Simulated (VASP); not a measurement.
# BaTiO3 (Pm-3m) in VASP: settings compared, part 2 of 2

VASP 6.6.1.

## 3. Dielectric tensor, r2SCAN

INCAR

```
SYSTEM = BaTiO3
PREC = Accurate
ENCUT = 520
EDIFF = 1E-8
ISMEAR = 0
SIGMA = 0.01
LREAL = .False.
LASPH = .True.
NELM = 60
ALGO = Normal
ISIF = 2
LWAVE = .False.
LCHARG = .False.
METAGGA = R2SCAN
LMIXTAU = .True.
LCALCEPS = .True.
```

KPOINTS

```
Automatic mesh
0
Gamma
  6 6 6
  0 0 0
```

POSCAR

```
BaTiO3
1.0
    3.9940959787      0.0000000000      0.0000000000
    0.0000000000      3.9940959787      0.0000000000
    0.0000000000      0.0000000000      3.9940959787
Ba Ti O
1 1 3
Direct
    0.5000000000      0.5000000000      0.5000000000
    0.0000000000      0.0000000000      0.0000000000
    0.5000000000      0.0000000000      0.0000000000
    0.0000000000      0.5000000000      0.0000000000
    0.0000000000      0.0000000000      0.5000000000
```

Potentials or basis: VASP PAW PBE potentials, release 64 (Ba_sv, Ti_sv, O).

The run is started by

```console
$ cat potpaw_PBE.64/Ba_sv/POTCAR potpaw_PBE.64/Ti_sv/POTCAR potpaw_PBE.64/O/POTCAR > POTCAR
$ mpirun -np 1 vasp_std > vasp.out
```

OUTCAR:

```text
SYSTEM = BaTiO3
   PREC = Accurate
   ENCUT = 520
   EDIFF = 1E-8
   ISMEAR = 0
   LREAL = .False.
   LASPH = .True.
   NELM = 60
   ISIF = 2
   METAGGA = R2SCAN

 ion  position               nearest neighbor table
   1  0.500  0.500  0.500-   3 2.82   4 2.82   5 2.82   3 2.82   4 2.82   3 2.82   5 2.82   3 2.82
                             4 2.82   5 2.82   4 2.82   5 2.82   2 3.46   2 3.46   2 3.46   2 3.46
   2  0.000  0.000  0.000-   3 2.00   4 2.00   5 2.00   5 2.00   4 2.00   3 2.00   1 3.46   1 3.46
                             1 3.46   1 3.46   1 3.46   1 3.46   1 3.46   1 3.46
   3  0.500  0.000  0.000-   2 2.00   2 2.00   1 2.82   1 2.82   1 2.82   1 2.82
   4  0.000  0.500  0.000-   2 2.00   2 2.00   1 2.82   1 2.82   1 2.82   1 2.82
   5  0.000  0.000  0.500-   2 2.00   2 2.00   1 2.82   1 2.82   1 2.82   1 2.82

  LATTYP: Found a simple cubic cell.
 ALAT       =     3.9940959787

  Lattice vectors:

 A1 = (   3.9940959787,   0.0000000000,   0.0000000000)
 A2 = (   0.0000000000,   3.9940959787,   0.0000000000)
 A3 = (   0.0000000000,   0.0000000000,   3.9940959787)

Analysis of symmetry for initial positions (statically):
=====================================================================
 Subroutine PRICEL returns:
 Original cell was already a primitive cell.

 Routine SETGRP: Setting up the symmetry group for a
 simple cubic supercell.

 Subroutine GETGRP returns: Found 48 space group operations
 (whereof 48 operations were pure point group operations)
 out of a pool of 48 trial point group operations.

The static configuration has the point symmetry O_h .

Analysis of symmetry for dynamics (positions and initial velocities):
=====================================================================
 Subroutine PRICEL returns:
 Original cell was already a primitive cell.

 Routine SETGRP: Setting up the symmetry group for a
 simple cubic supercell.
[... 825 lines left out ...]
           5.987915    -0.000000    -0.000000
          -0.000000     5.987915    -0.000000
           0.000000     0.000000     5.987915
 ------------------------------------------------------

 PIEZOELECTRIC TENSOR (including local field effects) (e Angst)
          XX          YY          ZZ          XY          YZ          ZX
  --------------------------------------------------------------------------------
  x     0.00000     0.00000     0.00000     0.00000     0.00000     0.00000
  y     0.00000     0.00000     0.00000     0.00000     0.00000     0.00000
  z     0.00000     0.00000     0.00000     0.00000     0.00000     0.00000

 PIEZOELECTRIC TENSOR (including local field effects) (C/m^2)
          XX          YY          ZZ          XY          YZ          ZX
  --------------------------------------------------------------------------------
  x     0.00000     0.00000     0.00000     0.00000     0.00000     0.00000
  y     0.00000     0.00000     0.00000     0.00000     0.00000     0.00000
  z     0.00000     0.00000     0.00000     0.00000     0.00000     0.00000

 BORN EFFECTIVE CHARGES (including local field effects) (in |e|, cummulative output)
 ---------------------------------------------------------------------------------
 ion    1
    1     2.71863     0.00000    -0.00000
    2     0.00000     2.71863     0.00000
    3    -0.00000    -0.00000     2.71863
 ion    2
    1     7.15156    -0.00000    -0.00000
    2    -0.00000     7.15156    -0.00000
    3     0.00000     0.00000     7.15156
 ion    3
    1    -5.68006    -0.00000     0.00000
    2    -0.00000    -2.09507     0.00000
    3    -0.00000     0.00000    -2.09507
 ion    4
    1    -2.09507     0.00000    -0.00000
    2     0.00000    -5.68006    -0.00000
    3     0.00000     0.00000    -2.09507
 ion    5
    1    -2.09507     0.00000    -0.00000
    2     0.00000    -2.09507     0.00000
    3    -0.00000    -0.00000    -5.68006

  FORCE on cell =-STRESS in cart. coord.  units (eV):
  Direction    XX          YY          ZZ          XY          YZ          ZX
  --------------------------------------------------------------------------------------
  -------------------------------------------------------------------------------------
  Total        0.7921118      0.7921118      0.7921118     -0.0000000      0.0000000     -0.0000000
  in kB       19.9178096     19.9178096     19.9178096     -0.0000000      0.0000000     -0.0000000
  external PRESSURE =      19.9178096 kB  Pullay stress =       0.0000000 kB

 VOLUME and BASIS-vectors are now :
 -----------------------------------------------------------------------------
  energy-cutoff  :      520.00
  volume of cell :       63.72
      direct lattice vectors                 reciprocal lattice vectors
     3.994095979  0.000000000  0.000000000     0.250369547  0.000000000  0.000000000
     0.000000000  3.994095979  0.000000000     0.000000000  0.250369547  0.000000000
     0.000000000  0.000000000  3.994095979     0.000000000  0.000000000  0.250369547

 POSITION                                       TOTAL-FORCE (eV/Angst)
 -----------------------------------------------------------------------------------
      1.99705      1.99705      1.99705         0.000000      0.000000      0.000000
      0.00000      0.00000      0.00000         0.000000      0.000000      0.000000
      1.99705      0.00000      0.00000         0.000000      0.000000      0.000000
      0.00000      1.99705      0.00000         0.000000      0.000000      0.000000
      0.00000      0.00000      1.99705         0.000000      0.000000      0.000000
 -----------------------------------------------------------------------------------
    total drift:                                0.000000     -0.000000      0.000000

  FREE ENERGIE OF THE ION-ELECTRON SYSTEM (eV)
  ---------------------------------------------------
  free  energy   TOTEN  =       -74.2299862776 eV

  energy  without entropy=      -74.2299862776  energy(sigma->0) =      -74.22998628
```

stdout:

```text
POSCAR found type information on POSCAR BaTiO
 POSCAR found :  3 types and       5 ions
 scaLAPACK will be used
 -----------------------------------------------------------------------------
[... 111 lines left out ...]
 p_tot=( -0.320E+02 -0.319E+02 -0.320E+02 )
dp_tot=( -0.112E-05  0.139E-01 -0.791E-07 )  diag[e(oo)]=(    ---    4.94200    ---   )
 p_tot=( -0.320E+02 -0.319E+02 -0.320E+02 )
dp_tot=( -0.709E-06  0.145E-01 -0.359E-07 )  diag[e(oo)]=(    ---    5.10439    ---   )
 p_tot=( -0.320E+02 -0.319E+02 -0.320E+02 )
dp_tot=( -0.269E-06  0.150E-01  0.794E-09 )  diag[e(oo)]=(    ---    5.26263    ---   )
 p_tot=( -0.320E+02 -0.319E+02 -0.320E+02 )
dp_tot=( -0.907E-08  0.156E-01  0.179E-07 )  dia
```

Wall time 80 min (1 thread of Intel Xeon Platinum 8259CL at 2.50GHz (Skylake/Cascade Lake), shared host); peak memory 0.41 GiB.

What came out:

| Quantity | Value |
| --- | --- |
| Band gap on the k mesh | 2.15 eV (least direct gap 2.30 eV) |
| Electronic dielectric tensor (diagonal) | 5.99 |
| Born charges (mean of the diagonal) | Ba +2.72; Ti +7.15; O -3.29 e |

Electronic dielectric tensor:
```
5.99 0.00 0.00
0.00 5.99 0.00
0.00 0.00 5.99
```

Born effective charge tensors (e):
atom 1, Ba
```
2.72 0.00 0.00
0.00 2.72 0.00
0.00 0.00 2.72
```
atom 2, Ti
```
7.15 0.00 0.00
0.00 7.15 0.00
0.00 0.00 7.15
```
atom 3, O
```
-5.68  0.00  0.00
 0.00 -2.10  0.00
 0.00  0.00 -2.10
```
atom 4, O
```
-2.10  0.00  0.00
 0.00 -5.68  0.00
 0.00  0.00 -2.10
```
atom 5, O
```
-2.10  0.00  0.00
 0.00 -2.10  0.00
 0.00  0.00 -5.68
```

Dipole moments of the cell (e·Å, modulo the quantum; the electronic one includes what the last applied field induces): ionic -31.953, -31.953, -31.953; electronic 0.000, 0.000, 0.018

Caveat: the PAW data sets were made with another functional, which shifts forces and pressure a little; spin-orbit coupling is left out, which moves the levels of the heavy elements. A k mesh can miss the band edges.

A closer look at the VASP input:

There is a warning in the output of one of the VASP runs behind these results (BaTiO3, r2SCAN, 6×6×6 mesh):

```
One or more components of EFIELD_PEAD are too large for comfort. In
all probability, you are too near to the onset of Zener tunneling.
Possible SOLUTIONS:
) Choose a smaller electric field.
) Use a less dense grid of k-points.
```

The finite field is too strong for this gap and k mesh. Near the onset of Zener tunnelling the polarised state is no longer stable, and the response needn't be linear. A weaker field also needs a tight EDIFF, as the signal shrinks with it.

So the calculation was run again with this line in the INCAR, and nothing else changed:

```
EFIELD_PEAD = 0.002 0.002 0.002
```

The warning no longer appears.

|  | first run | second run |
| --- | --- | --- |
| electronic dielectric constant, mean of the diagonal | 5.99 | 5.88 |
| largest Born charge in size, mean of the diagonal (e) | 7.15 | 6.93 |

With the change the largest Born charge falls by 0.22 e and the dielectric constant falls by 0.11 (1.8 %). The weaker field's signal is nearer the noise of the electronic convergence, so the difference is a guide to the uncertainty rather than a correction.

Both runs used VASP 6.6.1, the later one in a build with local bug fixes that don't change this comparison. The second took 30 min on one core of an Intel Xeon Platinum 8259CL, on a shared host.
